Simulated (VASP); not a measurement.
# Quasiparticle energies of ZnSe (Stilleite) in VASP, part 2 of 4

Wanted: how far GW moves the Kohn-Sham levels of ZnSe (Stilleite). The cell is of the zinc-blende type, one of the forms listed for this formula, which need not be the common one. The start is a cell from a database of measured crystal structures.

VASP 6.6.1, plane waves and PAW; the level of theory is named at each step.

So far. Step 2 (Ground state): The cell has a gap of 0.900 eV on mesh and path and a pressure of -3.2 GPa, which holds the misfit of the given cell and coordinates with this functional, and any error of cutoff, mesh and data sets.

**3. Empty bands, SOC yes, program vasp ncl**

Level of this step: LDA, spin-orbit coupling; plane waves and PAW (Se_GW, Zn_sv_GW) (VASP).

The next step needs empty bands that the ground-state run didn't converge, so the Hamiltonian is diagonalised exactly for NBANDS bands, in a single step. LOPTICS writes the k-derivatives of the orbitals (WAVEDER), which give the long-wavelength limit of the screening.

INCAR reads:

```
SYSTEM = ZnSe
PREC = Accurate
ENCUT = 430
ISMEAR = 0
SIGMA = 0.01
LREAL = .FALSE.
GGA = CA
LNONCOLLINEAR = .TRUE.
MAGMOM = 0 0 0 0 0 0
NBANDS = 272
GGA_COMPAT = .FALSE.
LASPH = .TRUE.
LSORBIT = .TRUE.
ALGO = Exact
NELM = 1
LWAVE = .TRUE.
LCHARG = .FALSE.
LOPTICS = .TRUE.
NEDOS = 1000
CSHIFT = 0.1
```

POSCAR reads:

```
ZnSe
1.0
    0.0000000000      2.8338000000      2.8338000000
    2.8338000000      0.0000000000      2.8338000000
    2.8338000000      2.8338000000      0.0000000000
Se Zn
1 1
Direct
    0.7500000000      0.7500000000      0.7500000000
    0.0000000000      0.0000000000      0.0000000000
```

KPOINTS reads:

```
Automatic mesh
0
Gamma
4 4 4
0 0 0
```

PAW data sets: Se_GW and Zn_sv_GW (LDA family, release 64).

Started as:

```sh
$ mpirun -np 8 vasp_ncl
```

What it wrote:

```text
[banner, memory and clock lines left out]
running    8 mpi-ranks, on    1 nodes
 distrk:  each k-point on    8 cores,    1 groups
 distr:  one band on    1 cores,    8 groups

 POSCAR found type information on POSCAR SeZn
 POSCAR found :  2 types and       2 ions
 [... a notice as in an earlier step ...]

 LDA part: xc-table for (Slater(with rela. corr.)+CA(PZ))
 , standard interpolation
 found WAVECAR, reading the header
  number of bands has changed, file:    38 present:   272
  trying to continue reading WAVECAR, but it might fail
 POSCAR, INCAR and KPOINTS ok, starting setup
 FFT: planning ... GRIDC
 FFT: planning ... GRID_SOFT
 FFT: planning ... GRID
 reading WAVECAR
 random initialization beyond band           38
 the WAVECAR file was read successfully
 initial charge from wavefunction
 entering main loop
       N       E                     dE             d eps       ncg     rms          rms(c)
DIA:   1    -0.733715335644E+01   -0.73372E+01    0.00000E+00     0   0.000E+00
   1 F= -.73371534E+01 E0= -.73371534E+01  d E =-.850376E-48  mag=    -0.0000    -0.0000    -0.0000
 writing wavefunctions
 optical routines
 imaginary and real dielectric function
 recalculating local potential from charge density
 direction            1
 direction            2
 direction            3
```

Run time: 17 s. Hardware: 8 MPI ranks of Intel Xeon 6975P-C (Granite Rapids), shared host; peak memory 2.1 GiB; 2 min of CPU time.

OUTCAR, selected parts (step 3):

```text
The static configuration has the point symmetry T_d .

 Found     10 irreducible k-points:

   k-points           NKPTS =     10   k-points in BZ     NKDIM =     10   number of bands    NBANDS=    272

   NELECT =      26.0000    total number of electrons

 E-fermi :   2.7005

 k-point     1 :       0.0000    0.0000    0.0000
  band No.  band energies     occupation
    ...
     22       2.2058      1.00000
     23       2.5995      1.00000
     24       2.5995      1.00000
     25       2.5995      1.00000
     26       2.5995      1.00000
     27       3.4993      0.00000
     28       3.4993      0.00000
     29       8.0414      0.00000
     30       8.0414      0.00000
     31       8.1925      0.00000
    ...

 k-point     2 :       0.2500    0.0000    0.0000
  band No.  band energies     occupation
    ...
     22      -0.6654      1.00000
     23       1.8621      1.00000
     24       1.8621      1.00000
     25       2.0998      1.00000
     26       2.1126      1.00000
     27       5.0138      0.00000
     28       5.0138      0.00000
     29       8.7262      0.00000
     30       8.7262      0.00000
     31       8.8255      0.00000
    ...

  Total       -0.9121999     -0.9121999     -0.9121999      0.0000000      0.0000000     -0.0000000
  in kB      -32.1116777    -32.1116777    -32.1116777      0.0000000      0.0000000     -0.0000000
  external PRESSURE =     -32.1116777 kB  Pullay stress =       0.0000000 kB

 POSITION                                       TOTAL-FORCE (eV/Angst)
 -----------------------------------------------------------------------------------
      4.25070      4.25070      4.25070        -0.000000      0.000000      0.000000
      0.00000      0.00000      0.00000         0.000000     -0.000000     -0.000000
 -----------------------------------------------------------------------------------
    total drift:                                0.000001      0.000001      0.000001

  FREE ENERGIE OF THE ION-ELECTRON SYSTEM (eV)
  ---------------------------------------------------
  free  energy   TOTEN  =        -7.3371533564 eV

  energy  without entropy=       -7.3371533564  energy(sigma->0) =       -7.33715336

 plasma frequency squared (from intraband transitions) (eV^2)
  --------------------------------------------------------------------------------------
       0.000       0.000      -0.000
       0.000       0.000      -0.000
       0.000       0.000       0.000

 Spin-Orbit-Coupling matrix elements
 Ion:    1  E_soc:     -0.0456769
 Ion:    2  E_soc:     -0.1344064

[... 10 parts as in an earlier step ...]

[... 2 further parts left out ...]
```

The gap is read on the k-mesh alone, so it is an upper bound where the band edges lie off the mesh, and a coarse mesh can show a gap where there is none.

A gap read on the k-mesh alone can miss the band edges.

This step gave:

```yaml
gap_on_the_k_mesh: 0.8998 eV
least_direct_gap_on_the_k_mesh: 0.8998 eV
```

WAVECAR now holds 272 bands for 26 electrons. Its independent-particle dielectric tensor has xx, yy, zz = 23.0, 23.0, 23.0 on this mesh. It isn't tested for convergence in mesh or bands and lacks local fields, and at a small direct gap a coarse mesh makes it too large, which overscreens the GW step.

**4. evGW0**

This step: evGW0 on LDA, spin-orbit coupling; plane waves and PAW (Se_GW, Zn_sv_GW) (VASP 6.6.1).

The lowest NBANDSGW levels in G are updated for four passes while W stays fixed, so the result depends less on the starting levels.

INCAR, as its differences from that of step 3:

```diff
@@ -13,8 +13,9 @@
 LSORBIT = .TRUE.
-ALGO = Exact
-NELM = 1
-LWAVE = .TRUE.
+ALGO = EVGW0
+NELMGW = 4
+ENCUTGW = 120
+NOMEGA = 48
+PRECFOCK = Fast
+NBANDSGW = 48
+LWAVE = .FALSE.
 LCHARG = .FALSE.
-LOPTICS = .TRUE.
-NEDOS = 1000
-CSHIFT = 0.1
```

POSCAR is that of step 3.

KPOINTS is that of step 3.

Started as:

```sh
$ mpirun -np 8 vasp_ncl
```

What it wrote:

```text
[banner, memory and clock lines left out]
running    8 mpi-ranks, on    1 nodes
 distrk:  each k-point on    8 cores,    1 groups
 distr:  one band on    1 cores,    8 groups

 POSCAR found type information on POSCAR SeZn
 POSCAR found :  2 types and       2 ions
 [... a notice as in an earlier step ...]

|                                                                             |
|           W    W    AA    RRRRR   N    N  II  N    N   GGGG   !!!           |
|           W    W   A  A   R    R  NN   N  II  NN   N  G    G  !!!           |
|           W    W  A    A  R    R  N N  N  II  N N  N  G       !!!           |
|           W WW W  AAAAAA  RRRRR   N  N N  II  N  N N  G  GGG   !            |
|           WW  WW  A    A  R   R   N   NN  II  N   NN  G    G                |
|           W    W  A    A  R    R  N    N  II  N    N   GGGG   !!!           |
|                                                                             |
|     The default for ENCUTGWSOFT is different in this version of VASP.       |
|     please manually set ENCUTGWSOFT =120 in the INCAR file.                 |
|                                                                             |

 LDA part: xc-table for (Slater(with rela. corr.)+CA(PZ))
 , standard interpolation
 found WAVECAR, reading the header
 POSCAR, INCAR and KPOINTS ok, starting setup
 FFT: planning ... GRIDC
 FFT: planning ... GRID_SOFT
 FFT: planning ... GRID
 reading WAVECAR
 the WAVECAR file was read successfully
 initial charge from wavefunction
 available memory per node:     84.40 GB, setting MAXMEM to     86421

 The Fermi energy was updated, please check that it is located mid-gap
 values below the HOMO (VB) or above the LUMO (CB) will cause erroneous energies
 E-fermi :   3.0494

 calculate exact exchange contribution
 the WAVEDER file was read successfully
|                                                                             |
|           W    W    AA    RRRRR   N    N  II  N    N   GGGG   !!!           |
|           W    W   A  A   R    R  NN   N  II  NN   N  G    G  !!!           |
|           W    W  A    A  R    R  N N  N  II  N N  N  G       !!!           |
|           W WW W  AAAAAA  RRRRR   N  N N  II  N  N N  G  GGG   !            |
|           WW  WW  A    A  R   R   N   NN  II  N   NN  G    G                |
|           W    W  A    A  R    R  N    N  II  N    N   GGGG   !!!           |
|                                                                             |
|     Automatic setting of frequency mesh for GW failed. Frequency mesh       |
|     properly not suitable for determining QP energies. Consider             |
|     increasing number of kpoints.                                           |
|                                                                             |

energies w=
    0.000    0.000    1.776    0.000    3.545    0.000    5.302    0.000
    7.039    0.000    8.754    0.000   10.442    0.000   12.101    0.000
   13.731    0.000   15.332    0.000   16.905    0.000   18.452    0.000
   19.977    0.000   21.482    0.000   22.972    0.000   24.451    0.000
   25.925    0.000   27.398    0.000   28.876    0.000   30.365    0.000
   31.872    0.000   33.404    0.000   34.968    0.000   36.573    0.000
   38.229    0.000   39.947    0.000   41.738    0.000   43.617    0.000
   45.600    0.000   47.706    0.000   49.958    0.000   52.384    0.000
   55.015    0.000   57.894    0.000   61.070    0.000   64.606    0.000
   68.584    0.000   73.109    0.000   78.319    0.000   84.400    0.000
   91.609    0.000  100.311    0.000  111.038    0.000  124.603    0.000
  142.303    0.000  166.357    0.000  200.884    0.000  254.497    0.000
 responsefunction array rank=     144
 LDA part: xc-table for (Slater(with rela. corr.)+CA(PZ))
 , standard interpolation

 min. memory requirement per mpi rank    221.2 MB, per node   1769.7 MB

 allocating   6 responsefunctions rank=   144
 shmem allocating  48 responsefunctions rank=   144
 response function shared by NCSHMEM nodes    1
 Doing            6  frequencies on each core in blocks of           48
NQ=   1    0.0000    0.0000    0.0000,
|.........|.........|.........|.........|.........|.........|.........|.........
 performed       1079000 updates of chi_q(r,r)
[... 24 lines left out ...]
 total number of BLAS operations       1894.86 Gflops
NQ=   8   -0.2500    0.2500    0.0000,
|.........|.........|.........|.........|.........|.........|.........|.........
 performed      15319000 updates of chi_q(r,r)
 total number of BLAS operations       2250.33 Gflops
NQ=   9    0.5000    0.5000    0.0000,
|.........|.........|.........|.........|.........|.........|.........|.........
 performed      16868000 updates of chi_q(r,r)
 total number of BLAS operations       2447.17 Gflops
NQ=  10   -0.2500    0.5000    0.2500,
|.........|.........|.........|.........|.........|.........|.........|.........
 performed      18731000 updates of chi_q(r,r)
 total number of BLAS operations       2756.25 Gflops
 resolving degeneracies of screened two electron integrals

 calculate QP shifts <psi_nk| G(iteration)W_0 |psi_nk>: iteration 1
 allocating   6 responsefunctions rank=   144
 shmem allocating  48 responsefunctions rank=   144
 response function shared by NCSHMEM nodes    1
 Doing            6  frequencies on each core in blocks of           48
NQ=   1    0.0000    0.0000    0.0000,
|.........|.........|.........|.........|.........|.........|.........|.........
 performed       1079000 updates of chi_q(r,r)
 total number of BLAS operations        162.14 Gflops
NQ=   2    0.2500    0.0000    0.0000,
|.........|.........|.........|.........|.........|.........|.........|.........
 performed       2837000 updates of chi_q(r,r)
 total number of BLAS operations        430.08 Gflops
NQ=   3   -0.2500    0.0000    0.0000,
|.........|.........|.........|.........|.........|.........|.........|.........
 performed       4595000 updates of chi_q(r,r)
 total number of BLAS operations        698.02 Gflops
NQ=   4    0.5000    0.0000    0.0000,
|.........|.........|.........|.........|.........|.........|.........|.........
 performed       6353000 updates of chi_q(r,r)
 total number of BLAS operations        965.97 Gflops
NQ=   5    0.2500    0.2500    0.0000,
|.........|.........|.........|.........|.........|.........|.........|.........
 performed       8320000 updates of chi_q(r,r)
 total number of BLAS operations       1244.41 Gflops
NQ=   6    0.5000    0.2500    0.0000,
|.........|.........|.........|.........|.........|.........|.........|.........
 performed      10653000 updates of chi_q(r,r)
 total number of BLAS operations       1569.64 Gflops
NQ=   7    0.5000   -0.2500    0.0000,
|.........|.........|.........|.........|.........|.........|.........|.........
 performed      12986000 updates of chi_q(r,r)
 total number of BLAS operations       1894.86 Gflops
NQ=   8   -0.2500    0.2500    0.0000,
|.........|.........|.........|.........|.........|.........|.........|.........
 performed      15319000 updates of chi_q(r,r)
 total number of BLAS operations       2250.33 Gflops
NQ=   9    0.5000    0.5000    0.0000,
|.........|.........|.........|.........|.........|.........|.........|.........
 performed      16868000 updates of chi_q(r,r)
 total number of BLAS operations       2447.17 Gflops
NQ=  10   -0.2500    0.5000    0.2500,
|.........|.........|.........|.........|.........|.........|.........|.........
 performed      18731000 updates of chi_q(r,r)
 total number of BLAS operations       2756.25 Gflops
 resolving degeneracies of screened two electron integrals

 calculate QP shifts <psi_nk| G(iteration)W_0 |psi_nk>: iteration 2
 allocating   6 responsefunctions rank=   144
 shmem allocating  48 responsefunctions rank=   144
 response function shared by NCSHMEM nodes    1
 Doing            6  frequencies on each core in blocks of           48
NQ=   1    0.0000    0.0000    0.0000,
|.........|.........|.........|.........|.........|.........|.........|.........
 performed       1079000 updates of chi_q(r,r)
 total number of BLAS operations        162.14 Gflops
NQ=   2    0.2500    0.0000    0.0000,
|.........|.........|.........|.........|.........|.........|.........|.........
 performed       2837000 updates of chi_q(r,r)
 total number of BLAS operations        430.08 Gflops
NQ=   3   -0.2500    0.0000    0.0000,
|.........|.........|.........|.........|.........|.........|.........|.........
 performed       4595000 updates of chi_q(r,r)
 total number of BLAS operations        698.02 Gflops
NQ=   4    0.5000    0.0000    0.0000,
|.........|.........|.........|.........|.........|.........|.........|.........
 performed       6353000 updates of chi_q(r,r)
 total number of BLAS operations        965.97 Gflops
NQ=   5    0.2500    0.2500    0.0000,
|.........|.........|.........|.........|.........|.........|.........|.........
 performed       8320000 updates of chi_q(r,r)
 total number of BLAS operations       1244.41 Gflops
NQ=   6    0.5000    0.2500    0.0000,
|.........|.........|.........|.........|.........|.........|.........|.........
 performed      10653000 updates of chi_q(r,r)
 total number of BLAS operations       1569.64 Gflops
NQ=   7    0.5000   -0.2500    0.0000,
|.........|.........|.........|.........|.........|.........|.........|.........
 performed      12986000 updates of chi_q(r,r)
 total number of BLAS operations       1894.86 Gflops
NQ=   8   -0.2500    0.2500    0.0000,
|.........|.........|.........|.........|.........|.........|.........|.........
 performed      15319000 updates of chi_q(r,r)
 total number of BLAS operations       2250.33 Gflops
NQ=   9    0.5000    0.5000    0.0000,
|.........|.........|.........|.........|.........|.........|.........|.........
 performed      16868000 updates of chi_q(r,r)
 total number of BLAS operations       2447.17 Gflops
NQ=  10   -0.2500    0.5000    0.2500,
|.........|.........|.........|.........|.........|.........|.........|.........
 performed      18731000 updates of chi_q(r,r)
 total number of BLAS operations       2756.25 Gflops
 resolving degeneracies of screened two electron integrals

 calculate QP shifts <psi_nk| G(iteration)W_0 |psi_nk>: iteration 3
 allocating   6 responsefunctions rank=   144
 shmem allocating  48 responsefunctions rank=   144
 response function shared by NCSHMEM nodes    1
 Doing            6  frequencies on each core in blocks of           48
NQ=   1    0.0000    0.0000    0.0000,
|.........|.........|.........|.........|.........|.........|.........|.........
 performed       1079000 updates of chi_q(r,r)
 total number of BLAS operations        162.14 Gflops
NQ=   2    0.2500    0.0000    0.0000,
|.........|.........|.........|.........|.........|.........|.........|.........
 performed       2837000 updates of chi_q(r,r)
 total number of BLAS operations        430.08 Gflops
NQ=   3   -0.2500    0.0000    0.0000,
|.........|.........|.........|.........|.........|.........|.........|.........
 performed       4595000 updates of chi_q(r,r)
 total number of BLAS operations        698.02 Gflops
NQ=   4    0.5000    0.0000    0.0000,
|.........|.........|.........|.........|.........|.........|.........|.........
 performed       6353000 updates of chi_q(r,r)
 total number of BLAS operations        965.97 Gflops
NQ=   5    0.2500    0.2500    0.0000,
|.........|.........|.........|.........|.........|.........|.........|.........
 performed       8320000 updates of chi_q(r,r)
 total number of BLAS operations       1244.41 Gflops
NQ=   6    0.5000    0.2500    0.0000,
|.........|.........|.........|.........|.........|.........|.........|.........
 performed      10653000 updates of chi_q(r,r)
 total number of BLAS operations       1569.64 Gflops
NQ=   7    0.5000   -0.2500    0.0000,
|.........|.........|.........|.........|.........|.........|.........|.........
 performed      12986000 updates of chi_q(r,r)
 total number of BLAS operations       1894.86 Gflops
NQ=   8   -0.2500    0.2500    0.0000,
|.........|.........|.........|.........|.........|.........|.........|.........
 performed      15319000 updates of chi_q(r,r)
 total number of BLAS operations       2250.33 Gflops
NQ=   9    0.5000    0.5000    0.0000,
|.........|.........|.........|.........|.........|.........|.........|.........
 performed      16868000 updates of chi_q(r,r)
 total number of BLAS operations       2447.17 Gflops
NQ=  10   -0.2500    0.5000    0.2500,
|.........|.........|.........|.........|.........|.........|.........|.........
 performed      18731000 updates of chi_q(r,r)
 total number of BLAS operations       2756.25 Gflops
 resolving degeneracies of screened two electron integrals

 calculate QP shifts <psi_nk| G(iteration)W_0 |psi_nk>: iteration 4
 entering main loop
```

Elapsed: 12 min, on 8 MPI ranks; peak memory 2.1 GiB; 1.5 h of CPU time.

**Correction: the frequency grid was too coarse**

The log of the run of step 4 flags a fault:

```text
|     Automatic setting of frequency mesh for GW failed. Frequency mesh       |
|     properly not suitable for determining QP energies. Consider             |
|     increasing number of kpoints.                                           |
```

The input set NOMEGA = 48 and nothing else about the grid, which reaches 254 eV with a spacing of 1.69 eV near 10 eV. Its first step, 1.78 eV, is too large beside a starting gap of 0.90 eV. The warning suggests more k points, but the grid itself can be refined on the same mesh. A coarse grid also brings a wide broadening, because the default CSHIFT goes as OMEGAMAX/NOMEGA, and that shifts the quasiparticle levels.

The rerun takes more frequencies, sets the end of the grid's dense part (OMEGAMAX), and fixes CSHIFT so that grid and broadening can be tested one at a time. After a fresh ground state and empty bands, the GW step runs with these changes:

```diff
-NOMEGA = 48
+NOMEGA = 384
+MAXMEM = 1400
+OMEGAMAX = 30
+CSHIFT = 0.2
```

MAXMEM only caps each rank's memory. Started by `mpirun -np 16 vasp_ncl`, it gives these band edges in OUTCAR:

```text
 k-point   1 :       0.0000    0.0000    0.0000
  band No. old QP-enery  QP-energies   sigma(KS)   T+V_ion+V_H  V^pw_x(r,r')   Z            occupation Imag(sigma)
    ...
     26       2.0481       2.0432     -15.4886      17.5301     -17.6175       0.7448       1.0000       0.0450
     27       4.2829       4.2844     -10.7806      15.0654      -6.8609       0.7608       0.0000      -0.0514
```

One finer run alone wouldn't show convergence, so it is part of a series:

| run | NOMEGA | OMEGAMAX (eV) | CSHIFT (eV) | spacing near 10 eV (eV) | grid warning | gap (eV) | wall time |
| --- | --- | --- | --- | --- | --- | --- | --- |
| first run | 48 | default | default | 1.69 | yes | 2.907 | 12 min |
| the same again | 48 | default | default | 1.69 | yes | 2.908 | 15 min |
| test | 192 | 30 | 0.4 | 0.30 | no | 2.284 | 16 min |
| test | 192 | 30 | 0.2 | 0.30 | no | 2.241 | 16 min |
| rerun | 384 | 30 | 0.2 | 0.15 | no | 2.241 | 17 min |
| test | 384 | 30 | 0.1 | 0.15 | no | 2.225 | 18 min |

Doubling the grid from 192 to 384 points moves the gap by under 1 meV, and the warning is gone. Halving the broadening from 0.4 to 0.2 eV moves it by 44 meV, and halving it again by 16 meV. So the frequency integration is now good to about 0.04 eV. Differences are taken before rounding. The first run was on 8 MPI ranks of Intel Xeon 6975P-C (Granite Rapids), shared host. The new runs used another build of VASP 6.6.1, on 16 MPI ranks of AMD EPYC (Zen 4) in a virtual machine, shared host.

The quasiparticle gap on this mesh is 2.24 eV, not 2.91 eV: the first grid put it 0.67 eV (30 %) too high. The GW correction to the starting gap is +1.34 eV in place of +2.01 eV. Any other number above that rests on the quasiparticle levels is still that of the coarse grid. Convergence in the bands, the response cutoff and the k mesh is a separate matter, which this test doesn't settle.

[end of part 2 of 4]

[Lines on the potential files, build, host, timing and source positions are cut from VASP's logs without a mark.]

[Logs are printed without paths, hosts, clocks, repeated set-up lines and the standing remarks that a program may print on its own settings, such as how far it seeks lower states.]

[Hosts, paths, dates, database ids (printed as entryN), source tags and the programs' standing remarks are cut or masked in the printed files.]

[Pressures printed for these runs are not shown converged in the cutoff: they can be off by several GPa and have the wrong sign.]

[In band tables of VASP the shares of atoms and orbitals are scaled to a sum of 1 inside the atoms' spheres.]
